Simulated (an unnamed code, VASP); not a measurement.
# AlAs in two plane-wave programs, part 2 of 2

One calculation is typed for both programs; each brings its own data sets. How far apart do they land? The cell is taken from a series of runs on this material, whose earlier steps may have relaxed, scaled, displaced or heated it; both programs get it as it stands.

VASP 6.6.1 and the unnamed code.

So far: The starting structure; VASP: dielectric response, PBE.

## (3) the unnamed code: dielectric response, PBE

Level of this step: the unnamed code beside VASP: Kohn-Sham DFT, plane waves, PBE (unnamed code).

The unnamed code runs on its PAW soft_1 files.

The same cell, functional and mesh now go to the unnamed code, which takes its cutoff from its data sets.

The input, input.yaml:

```yaml
crystal:
  lattice:
    - [0.0, 2.8304, 2.8304]
    - [2.8304, 0.0, 2.8304]
    - [2.8304, 2.8304, 0.0]
  atoms:
    - { symbol: Al, position: [0.0, 0.0, 0.0] }
    - { symbol: As, position: [0.25, 0.25, 0.25] }
kpoints:
  mp_grid: { grid: [6, 6, 6] }
hamiltonian:
  xc: pbe
  pseudopotentials: { kind: paw, paw: { folder: soft_1 } }
scf:
  occupations: { method: fixed }
dielectric: {}
```

On the command line:

```
dft run input.yaml --threads 3 --pin off --max-ram 92160MiB --backend cuda --events-out ev --progress --plain --runs-dir out --devices 1 --max-vram 13GiB
```

Numbers of over 12 decimals in the logs are rounded to 6 here.

The program printed:

```text
GPUs: using 1 of 1 available (devices: 1).
Engine: dft, x86_64-unknown-linux-gnu
Pseudopotentials: kind: paw
Pseudopotential: Al, paw, valence charge 3, recommended cutoff 420 eV (normal), soft_1/Al.paw
Pseudopotential: As, paw, valence charge 15, recommended cutoff 420 eV (normal), soft_1/As.paw
Functional definition: PBE
  parameter kappa = 0.804
  parameter beta = 0.066725
  exchange = pbe_x(kappa = kappa, mu = beta*pi^2/3)
  correlation = pbe_c(beta = beta)
device memory: the entry about to start is reckoned to put 0.9 GiB on a device that reports 55.4 GiB free (of which the cap on the GPU budget leaves the run 13.0 GiB)
GPU FFT provider: cuFFT
GPU libraries: cuBLAS 13.8.2, cuFFT 12.4.0, cuSOLVER 12.3.4
Crystal: 2 atoms, lattice volume = 45.350 Å³
Basis set: ecut = 420 eV, 893 PW (Γ), exchange–correlation on 54×54×54 points (8 copies of the dense FFT grid, shifted against one another)
Bands: 13, of which v1, the nominal top of the filled ones, is band 9 counted from 1 (8 counted from 0)
Symmetry: 24 space group operations
k-points: 46 of 216 (irreducible under 4 space group operations, time reversal used)
Non-local potential: Al, projectors of the file, l = 0: 2, l = 1: 2, l = 2: 1
Non-local potential: As, projectors of the file, l = 0: 2, l = 1: 2, l = 2: 3, l = 3: 1
PAW form: soft (Blöchl's): semilocal exchange-correlation on the pseudo side does not see the compensation charge
PAW one-centre angular grid: Al, 110 points (default); XC on 64 Gauss nodes
PAW one-centre angular grid: As, 590 points (default); XC on 64 Gauss nodes
Initial density: superposition of atomic densities (chi_scale 0.1, normalization cell, long waves kept (reshape's long-wave potential 0.00 eV rms))
Initial wavefunctions: pseudopotential atomic-orbital guess
GPU buffer pool allocated for 19683 grid points (all kernels)
GPU transforms: local potential and band sums: pruned to the plane-wave sphere, on 27×27×27
Functional: x = pbe(κ = 0.804, μ = 0.219515), c = pbe(β = 0.066725)
SCF iter   1: F=—  HF=-5394.730620 eV  |F-HF|=—  |Δ(HF+E_count)|=         —  Δρ=3.67e-2  dr2=6.87e-1  ethr=3.10e-3  ⟨swp⟩=4.0  Hψ=3080  notcnv=0  defer=68
preconditioner: auto → none  [insulator: Δε(μ)=1.808 eV  Ē_g=10.100 eV  n_scr=14 (ndim 8)  ℏωp=15.6 eV  f_vac=0.000  ε∞_Penn≈3.4]
SCF iter   2: F=—  HF=-5394.611212 eV  |F-HF|=—  |Δ(HF+E_count)|=   1.19e-1  Δρ=1.68e-2  dr2=9.55e-2  ethr=3.10e-3  ⟨swp⟩=2.0  Hψ=1084  notcnv=0  defer=79
SCF iter   3: F=—  HF=-5394.602229 eV  |F-HF|=—  |Δ(HF+E_count)|=   8.98e-3  Δρ=4.21e-3  dr2=9.19e-3  ethr=5.31e-4  ⟨swp⟩=3.0  Hψ=1115  notcnv=0  defer=81
SCF iter   4: F=—  HF=-5394.599553 eV  |F-HF|=—  |Δ(HF+E_count)|=   2.68e-3  Δρ=8.34e-4  dr2=1.65e-4  ethr=5.10e-5  ⟨swp⟩=2.0  Hψ=1112  notcnv=0  defer=84
SCF iter   5: F=—  HF=-5394.599593 eV  |F-HF|=—  |Δ(HF+E_count)|=   4.02e-5  Δρ=1.97e-4  dr2=7.01e-6  ethr=9.16e-7  ⟨swp⟩=2.1  Hψ=823  notcnv=0  defer=84
SCF iter   6: F=—  HF=-5394.599600 eV  |F-HF|=—  |Δ(HF+E_count)|=   6.77e-6  Δρ=2.28e-5  dr2=1.23e-7  ethr=3.89e-8  ⟨swp⟩=2.1  Hψ=740  notcnv=0
SCF iter   7: F=—  HF=-5394.599631 eV  |F-HF|=—  |Δ(HF+E_count)|=   3.17e-5  Δρ=1.67e-6  dr2=1.37e-9  ethr=6.85e-10  ⟨swp⟩=2.0  Hψ=1012  notcnv=0
SCF iter   8: F=-5394.599631 eV  HF=-5394.599631 eV  |F-HF|=3.00e-11  |Δ(HF+E_count)|=   1.76e-9  Δρ=1.99e-7  dr2=1.34e-11  ethr=1.00e-12  ⟨swp⟩=4.3  Hψ=2532  notcnv=0
SCF 1 converged in 8 iterations: F = -5394.599631 eV  dr2 = 1.34e-11
  greatest PAW one-centre occupation: 0.999 electrons in one spin orbital (limit 2), on the As atom at site 1 (counted from 0), in its partial waves of l = 2
the response reads at least the filled bands of the reference SCF and the lowest empty band at each k-point, and that SCF's band table does not vouch for those bands. The notice of the band table in this run's record says why
device memory: the entry about to start is reckoned to put 0.3 GiB on a device that reports 61.3 GiB free (of which the cap on the GPU budget leaves the run 13.0 GiB)
NSCF: frozen V_eff on 1 k-points
device memory: the entry about to start is reckoned to put 0.3 GiB on a device that reports 60.1 GiB free (of which the cap on the GPU budget leaves the run 13.0 GiB)
NSCF: frozen V_eff on 1 k-points
device memory: the entry about to start is reckoned to put 0.1 GiB on a device that reports 60.6 GiB free (of which the cap on the GPU budget leaves the run 13.0 GiB)
device memory: the entry about to start is reckoned to put 0.7 GiB on a device that reports 60.6 GiB free (of which the cap on the GPU budget leaves the run 13.0 GiB)
DFPT response loops at Γ: preconditioner auto → none (the input reference at scf.mixing.eps_inf says where Resta's filter doesn't serve); β = 0.50; Broyden in place of MSR1
── the response to a field inside a basis, on 6×6×6 k-points: an SCF that follows is theirs, and a resumed run solves both again ──
device memory: the entry about to start is reckoned to put 0.2 GiB on a device that reports 59.6 GiB free (of which the cap on the GPU budget leaves the run 13.0 GiB)
GPU FFT provider: cuFFT
GPU libraries: cuBLAS 13.8.2, cuFFT 12.4.0, cuSOLVER 12.3.4
Bands: 10, of which v1, the nominal top of the filled ones, is band 9 counted from 1 (8 counted from 0)
k-points: 28 of 216 (irreducible under 6 space group operations, time reversal used)
Initial density: handed on by an earlier stage of this run
Initial wavefunctions: pseudopotential atomic-orbital guess (no wavefunctions were taken with the density)
GPU buffer pool allocated for 19683 grid points (all kernels)
GPU transforms: band sums: pruned to the plane-wave sphere, on 27×27×27
Eigensolver: Dense (28 Hₖ)
SCF iter   1: F=—  HF=-5394.610197 eV  |F-HF|=—  |Δ(HF+E_count)|=         —  Δρ=3.11e-4  dr2=7.22e-5  ethr=1.00e-1
preconditioner: auto → none  [insulator: Δε(μ)=1.763 eV  Ē_g=7.706 eV  n_scr=14 (ndim 8)  ℏωp=15.6 eV  f_vac=0.005  ε∞_Penn≈5.1]
SCF iter   2: F=—  HF=-5394.610181 eV  |F-HF|=—  |Δ(HF+E_count)|=   1.58e-5  Δρ=1.12e-4  dr2=5.09e-6  ethr=4.01e-7
SCF iter   3: F=—  HF=-5394.610182 eV  |F-HF|=—  |Δ(HF+E_count)|=   3.75e-7  Δρ=4.23e-5  dr2=8.46e-7  ethr=2.83e-8
SCF iter   4: F=-5394.610182 eV  HF=-5394.610182 eV  |F-HF|=1.51e-8  |Δ(HF+E_count)|=   2.61e-7  Δρ=7.24e-6  dr2=1.67e-8  ethr=4.70e-9
SCF 1 converged in 4 iterations: F = -5394.610182 eV  dr2 = 1.67e-8
device memory: the entry about to start is reckoned to put 0.1 GiB on a device that reports 59.3 GiB free (of which the cap on the GPU budget leaves the run 13.0 GiB)
device memory: the entry about to start is reckoned to put 0.3 GiB on a device that reports 58.7 GiB free (of which the cap on the GPU budget leaves the run 12.9 GiB)
DFPT response loops at Γ: mixed as the last ones told, above
SCF converged after 8 iterations
Free energy (F): -5394.599631 eV
Harris-Foulkes:  -5394.599631 eV  (|F-HF|=3.00e-11)
Internal energy: -5394.599631 eV  (E = F + TS)
E sigma→0 (E₀):  -5394.599631 eV
Fermi energy:    6.115004 eV
--- Per-component energies (eV) ---
  E_band       = -270.860452
  E_kinetic    = 121.029800
  E_local      = -2380.034667  (includes V_loc(G=0)·N_el)
  E_nonlocal   = -383.159434
  E_hartree    = 1295.266746
  E_xc         = -108.382156
  E_vxc        = -103.297320  (∫ρ·V_xc dr)
  E_paw        = -2482.983857  (= ΣΔE_a)
  E_vpaw       = -115.932554  (= ΣTr[D̂ρ^β])
  E_aug_tail   = -0.000005  (compensation charges beyond the density's cutoff)
  E_ewald      = -1456.336059
  E_smearing   = -0.000000  (= −TS)
  E_closure    = -0.000000  (closes the sum)
  Σ components = -5394.599631   (vs F -5394.599631, Δ=0.00e0)
--- Band table (eV; the first three rows and the last of 46) ---
  k-point 0: bands = [... 5 lower, -5.7466, 6.1150, 6.1150, 6.1150, 8.1705, 10.4150, 10.4150, 10.4150]
  k-point 1: bands = [... 5 lower, -5.4790, 4.0230, 5.8534, 5.8534, 8.9454, 10.8500, 10.8500, 11.3153]
  k-point 2: bands = [... 5 lower, -4.8021, 1.6316, 5.4546, 5.4546, 8.4900, 10.9857, 10.9857, 13.6178]
  k-point 45: bands = [... 5 lower, -3.9196, 1.0028, 2.9514, 4.0955, 10.0511, 10.7106, 12.8330, 13.5327]
--- Dielectric response (ions clamped): 3 representative field directions + reference, inside a basis on a mesh of 216 k-points (Σ response iterations 12) ---
  ε∞ (high-frequency dielectric tensor):
        9.280490    -0.000000     0.000000
       -0.000000     9.280490     0.000000
        0.000000     0.000000     9.280490
  Born effective charges Z* (e; rows j = field, columns β = displacement):
    site 0:
         2.13758   -0.00000   -0.00000
         0.00000    2.13758   -0.00000
        -0.00000    0.00000    2.13758
    site 1:
        -2.13758    0.00000    0.00000
        -0.00000   -2.13758    0.00000
         0.00000   -0.00000   -2.13758
  Z* charge neutrality: 3.990e-3 e pre-enforcement
  solved inside a basis spanned on kpoints, on 6×6×6 k-points, its susceptibility summed on 10×10×10: ε∞ is read to err by 3.8e-2, Z* by 2.0e-2 e (field_mesh: kpoints solves on kpoints); Z* is corrected for what the basis lacks
```

Run time: 15 s. Hardware: 1 × NVIDIA H100 80GB HBM3 (shared by up to 6 runs) with 3 threads of AMD EPYC 7R13 (Zen 3), shared host; peak memory 1 GiB.

## (4) Differences

Known differences besides the potentials themselves: fixed occupations in the unnamed code, narrow Gaussian smearing in VASP; VASP's response is taken on the typed mesh, the unnamed code refines its own for the field response alone; the data sets hold 18 valence electrons in the unnamed code (on its PAW soft_1 files) and 8 in VASP; the cutoff is 420 eV in the unnamed code and 400 eV in VASP. Total energies have different zeros and are not compared.

Compared:

```csv
quantity,unnamed code,VASP,difference
ε∞ xx,9.28,10.94,-15.20 %
ε∞ yy,9.28,10.94,-15.20 %
ε∞ zz,9.28,10.94,-15.20 %
Born charge of Al1 (mean of the diagonal) (e),2.14,2.23,-0.09
Born charge of As2 (mean of the diagonal) (e),-2.14,-2.23,+0.09
```

## (5) What the set-up changes

Further runs change the set-up of one program: the unnamed code's method, potentials or start, or VASP's data sets, cutoff or form of LDA. The table gives the unnamed code less VASP for each quantity, since a change that brings one quantity closer may part another.

```
                                                       run  ε∞ xx (%)  ε∞ yy (%)  ε∞ zz (%)  Born charge of Al1 (mean of the diagonal) (e)  Born charge of As2 (mean of the diagonal) (e)
                                                  as above        -15        -15        -15                                         -0.092                                          0.092
VASP with the data sets Al and As_d and a cutoff of 520 eV        -15        -15        -15                                          -0.10                                           0.10
```

## (6) Summary of results

| Quantity | Value |
| --- | --- |
| difference in ε∞ xx (dielectric response, PBE) | -15 % |

In words: The difference in ε∞ xx is -15 % (dielectric response, PBE), beyond the 5 % picked in this series as the mark of a large difference. The data sets hold unlike numbers of valence electrons (18 in the unnamed code and 8 in VASP), so part of the differences may come from the potentials. For dielectric response, PBE, no further run moves any of the tabulated differences by more than a quarter of its size. How closely two codes agree says nothing of how well the functional describes the real material.

## A fault in the set-up: too coarse a k mesh for the dielectric tensor

The main run discussed here is shown in an earlier part, not in this one.

The dielectric tensor of VASP's dielectric run of AlAs at PBE with ENCUT = 400 comes from a 6×6×6 mesh. It converges far more slowly with the k mesh than the energy does, because the transitions with the least energy weigh most and often lie in a small part of the zone. VASP doesn't warn of that, so only denser meshes can show it.

The rerun has a denser mesh. Changes to INCAR:

```diff
+KPAR = 4
```

KPOINTS:

```
Automatic mesh
0
Gamma
18 18 18
0 0 0
```

KPAR shares the k points among the ranks. The runs of the test:

| run | k mesh | ε∞ xx | Born charge xx of the first Al (e) | Born charge xx of the first As (e) |
| --- | --- | --- | --- | --- |
| first run | 6×6×6 | 10.944 | 2.230 | -2.230 |
| the same again | 6×6×6 | 10.944 | 2.230 | -2.230 |
| test | 9×9×9 | 9.560 | 2.130 | -2.130 |
| test | 12×12×12 | 9.341 | 2.119 | -2.119 |
| rerun | 18×18×18 | 9.297 | 2.118 | -2.118 |

The last two rows agree within 0.045 in ε∞ and 0.002 e, so these results are converged in this setting to about that. The first run was on 1 MPI rank of Intel Xeon 6975P-C (Granite Rapids), shared host. The new runs used another build of VASP 6.6.1, on 4 MPI ranks of AMD EPYC (Zen 4) in a virtual machine, shared host.

The same test was made on these other runs of the study:

| run | quantity | first | rerun |
| --- | --- | --- | --- |
| PBE dielectric run, Al + As_d, rerun on 18×18×18 | ε∞ xx | 10.916 | 9.278 |

ε∞ xx goes from 10.944 to 9.297 (-15.0 %), the Born charge xx of the first Al goes from 2.230 to 2.118 e (-5.0 %) and the Born charge xx of the first As goes from -2.230 to -2.118 e (-5.0 %). These values supersede the first ones. Other numbers and conclusions that rest on the first run may be off too.

Beside the unnamed code, whose run is unchanged and keeps its own mesh (differences are the unnamed code less VASP):

| quantity | unnamed code | VASP, first | VASP, rerun | difference, first | difference, rerun |
| --- | --- | --- | --- | --- | --- |
| ε∞ xx, PBE dielectric run, Al + As | 9.280 | 10.944 | 9.297 | -1.663 | -0.017 |
| mean Born charge of the first Al (e), PBE dielectric run, Al + As | 2.138 | 2.230 | 2.118 | -0.092 | +0.020 |
| mean Born charge of the first As (e), PBE dielectric run, Al + As | -2.138 | -2.230 | -2.118 | +0.092 | -0.020 |

The rerun lies closer to the unnamed code in every row, so VASP's set-up was at least part of the first difference there.

[Lines on the potential files, build, host, timing and source positions are cut from VASP's logs without a mark.]

[Logs are printed without paths, hosts, clocks, repeated set-up lines and the standing remarks that a program may print on its own settings, such as how far it seeks lower states.]

[Hosts, paths, dates, database ids (printed as entryN), source tags and the programs' standing remarks are cut or masked in the printed files.]

[VASP runs that did not converge can be left out without a line of their own.]
